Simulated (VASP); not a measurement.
Input of a VASP 6.6.1 run:

INCAR

```
  ALGO = Normal
  EDIFF = 1E-8
  ENCUT = 520
  ISIF = 2
  ISMEAR = 0
  LASPH = True
  LCALCEPS = True
  LCHARG = False
  LMIXTAU = True
  LREAL = False
  LWAVE = False
  METAGGA = R2SCAN
  NELM = 60
  PREC = Accurate
  SIGMA = 0.01
```

Contents of KPOINTS:

```
k-points
0
Gamma
  8 8 8
```

Contents of POSCAR:

```
BAs
1.0
    0.0389016854      2.3829319374      2.3829319374
    2.3829319374      0.0389016854      2.3829319374
    2.3829319374      2.3829319374      0.0389016854
B As
1 1
Direct
    0.0007143549      0.0007143549      0.0007143549
    0.2492856451      0.2492856451      0.2492856451
```

Potentials or basis: VASP PAW PBE potentials, release 64 (B, As).

The run is started by

```sh
$ cat potpaw_PBE.64/B/POTCAR potpaw_PBE.64/As/POTCAR > POTCAR
$ mpirun -np 1 vasp_std > vasp.out
```

Task: Predict the electronic dielectric tensor (diagonal).

Result: 9.11.

Task: Predict the Born charges (mean of the diagonal).

Result: B -0.51; As +0.51 e.

Task: Predict the band gap on the k mesh.

Result: 1.25 eV (least direct gap 3.08 eV).

Electronic dielectric tensor:
```
9.11 0.15 0.15
0.15 9.11 0.15
0.15 0.15 9.11
```

Caveat: the cell differs from its parent crystal (epitaxial 111 strain -2.0%). A k mesh can miss the band edges.

The VASP run behind this (2 atoms in its input) took 19 min of wall time on one MPI rank of Intel Xeon 6975P-C (Granite Rapids). The host was shared, so the time is rough.

Follow-up:

There is a warning in the output of the VASP run above:

```
One or more components of EFIELD_PEAD are too large for comfort. In
all probability, you are too near to the onset of Zener tunneling.
Possible SOLUTIONS:
) Choose a smaller electric field.
) Use a less dense grid of k-points.
```

The finite field is too strong for this gap and k mesh. Near the onset of Zener tunnelling the polarised state is no longer stable, and the response needn't be linear. A weaker field also needs a tight EDIFF, as the signal shrinks with it.

So the calculation was run again with this line in the INCAR, and nothing else changed:

```
EFIELD_PEAD = 0.002 0.002 0.002
```

The warning no longer appears.

|  | first run | second run |
| --- | --- | --- |
| electronic dielectric constant, mean of the diagonal | 9.11 | 9.09 |

Here the values hardly move, which could only be known by checking.

Both runs used VASP 6.6.1, the later one in a build with local bug fixes. The second took 7.6 min on one core of an Intel Xeon 6975P-C, on a shared host.
